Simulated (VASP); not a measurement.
# How much does the functional matter? GW band gap, scheme by scheme, compounds in the zincblende structure

VASP 6.6.1; each system has one starting cell and one k mesh. ENCUT: 300 to 500 eV. GW scheme: evGW0; Iterations: 4; Empty bands, in units of the plane waves under the response cutoff: 1.

LDA runs on LDA potentials, the others on PBE ones.

Quasiparticle gap on the mesh (eV):

| System | LDA | PBE | PBEsol | HSE06 | PBE0 | r2SCAN |
|---|---|---|---|---|---|---|
| GaN | 3.07 | 3.02 | 3.06 | 3.54 | 3.76 | 3.21 |
| AlP | 2.40 | 2.45 | 2.43 | 2.70 | 2.87 | 2.62 |
| GaP | 2.21 | 2.24 | 2.24 | 2.47 | 2.62 | 2.36 |
| CdS | 2.02 | 2.13 | 2.09 | 2.61 | 2.81 | 2.37 |
| BAs | 1.99 | 2.00 | 2.00 | 2.24 | 2.37 | 2.10 |
| GaAs | 1.42 | 1.50 | 1.49 | 1.84 | 1.98 | 1.69 |
| CdSe | 1.21 | 1.37 | 1.28 | 1.80 | 2.02 | 1.55 |
| BeTe | 2.77 | 2.80 | 2.76 | 3.00 | 3.16 | 2.93 |
| CdTe | 1.64 | 1.76 | 1.70 | 2.11 | 2.29 | 1.97 |
| CuI | 2.43 | 2.42 | 2.42 | 2.82 | 3.06 | 2.44 |

HSE06 above PBE for every system; PBE0 above PBE for every system; r2SCAN above PBE for every system.

Gap of the starting point on the mesh (eV):

| System | LDA | PBE | PBEsol | HSE06 | PBE0 | r2SCAN |
|---|---|---|---|---|---|---|
| GaN | 1.73 | 1.71 | 1.67 | 3.03 | 3.79 | 2.10 |
| AlP | 1.40 | 1.55 | 1.40 | 2.29 | 3.01 | 1.88 |
| GaP | 1.46 | 1.63 | 1.48 | 2.33 | 3.04 | 1.88 |
| CdS | 0.86 | 1.13 | 0.98 | 2.18 | 2.88 | 1.58 |
| BAs | 1.31 | 1.41 | 1.29 | 2.13 | 2.88 | 1.59 |
| GaAs | 0.31 | 0.50 | 0.43 | 1.45 | 2.15 | 0.98 |
| CdSe | 0.27 | 0.52 | 0.40 | 1.48 | 2.15 | 1.00 |
| BeTe | 1.74 | 1.84 | 1.72 | 2.55 | 3.25 | 2.20 |
| CdTe | 0.63 | 0.85 | 0.74 | 1.75 | 2.42 | 1.36 |
| CuI | 0.96 | 1.11 | 0.99 | 2.62 | 3.32 | 1.58 |

PBEsol below PBE for every system; HSE06 above PBE for every system; PBE0 above PBE for every system; r2SCAN above PBE for every system.

Limits: The gaps are those between levels on the mesh, so band edges that lie off it aren't seen; spin-orbit coupling is left out, which matters most with heavy elements; with meshes this small the screening of crystals with small gaps comes out far too strong, so their corrections aren't converged.

## Input for GaN under r2SCAN

INCAR.step1:
```
SYSTEM = GaN
  PREC = Accurate
  ENCUT = 500
  ISMEAR = 0
  SIGMA = 0.05
  LASPH = .TRUE.
  LREAL = .FALSE.
  METAGGA = R2SCAN
  LMIXTAU = .TRUE.
  ALGO = Normal
  EDIFF = 1E-8
  NELM = 150
  LWAVE = .TRUE.
  LCHARG = .FALSE.
  KPAR = 4
```

INCAR.step2, as INCAR.step1 but for:
```
- ALGO = Normal
- NELM = 150
+ ALGO = Exact
+ NELM = 1
+ ISTART = 1
+ NBANDS = 152
+ LOPTICS = .TRUE.
```

INCAR.step3, as INCAR.step2 but for:
```
- ALGO = Exact
- NELM = 1
- EDIFF = 1E-8
- LWAVE = .TRUE.
- LOPTICS = .TRUE.
+ ALGO = EVGW0
+ NBANDSGW = 17
+ ENCUTGW = 200
+ NOMEGA = 48
+ PRECFOCK = Fast
+ LWAVE = .FALSE.
+ NELMGW = 4
```

KPOINTS:
```
k-points
0
Gamma
  4 4 4
```

POSCAR:
```
GaN
1.0
    0.0000000000      2.2535006075      2.2535006075
    2.2535006075      0.0000000000      2.2535006075
    2.2535006075      2.2535006075      0.0000000000
Ga N
1 1
Direct
    0.0000000000      0.0000000000      0.0000000000
    0.2500000000      0.2500000000      0.2500000000
```

Commands (each step's output is kept before the next begins):
```
cat potpaw_PBE.64/Ga_d_GW/POTCAR potpaw_PBE.64/N_GW/POTCAR > POTCAR
cp INCAR.step1 INCAR
mpirun -np 4 vasp_std > vasp.out
cp INCAR.step2 INCAR
mpirun -np 4 vasp_std > vasp.out
cp INCAR.step3 INCAR
mpirun -np 4 vasp_std > vasp.out
```

Timing: 60 timed runs behind this (inputs of 2 atoms) needed 43 s to 22 min of wall time each (median 3.1 min), on 4 MPI ranks of various AMD EPYC and Intel Xeon processors. The hosts were shared, so the times are rough.

A closer look at the VASP input:

The output of some of the VASP runs behind these results holds a warning:

```
Automatic setting of frequency mesh for GW failed. Frequency mesh
properly not suitable for determining QP energies. Consider
increasing number of kpoints.
```

The frequency grid is too coarse. The warning speaks of k-points, but it appears when OMEGAMAX/NOMEGA is more than about half the Kohn–Sham gap, and a denser frequency grid ends it on the same k mesh.

Each run in the table below was done again with the change shown and all else as before, and then once more to test whether that is enough. The warning no longer appears. No other runs are compared here.

| run | change | quantity | first run | second run | third run |
| --- | --- | --- | --- | --- | --- |
| CdSe, PBE, 4×4×4 mesh | NOMEGA 96 → 192, then NOMEGA 288 | quasiparticle gap (eV) | 1.37 | 1.31 | 1.29 |
| GaAs, PBEsol, 4×4×4 mesh | NOMEGA 96 → 192, then NOMEGA 288 | quasiparticle gap (eV) | 1.49 | 1.46 | 1.45 |
| GaAs, LDA, 4×4×4 mesh | NOMEGA 96 → 224, then NOMEGA 336 | quasiparticle gap (eV) | 1.42 | 1.40 | 1.39 |
| CdSe, PBEsol, 4×4×4 mesh | NOMEGA 96 → 192, then NOMEGA 288 | quasiparticle gap (eV) | 1.28 | 1.26 | 1.25 |
| CdSe, LDA, 4×4×4 mesh | NOMEGA 96 → 192, then NOMEGA 288 | quasiparticle gap (eV) | 1.21 | 1.19 | 1.19 |
| GaAs, PBE, 4×4×4 mesh | NOMEGA 48 → 144, OMEGAMAX default → 30, then NOMEGA 240 | quasiparticle gap (eV) | 1.50 | 1.50 | 1.48 |

The first change moves the values by up to 0.06 eV, and the next by up to 0.02 eV, which is a guide to the uncertainty that this setting still leaves. The k mesh, the bands and the response cutoff are unchanged, so this says nothing about their convergence.

All runs used VASP 6.6.1, the later ones in a build with local bug fixes that don't change this comparison. The second runs took 8.6 min to 19 min each on one core of an Intel Xeon, on a shared host.
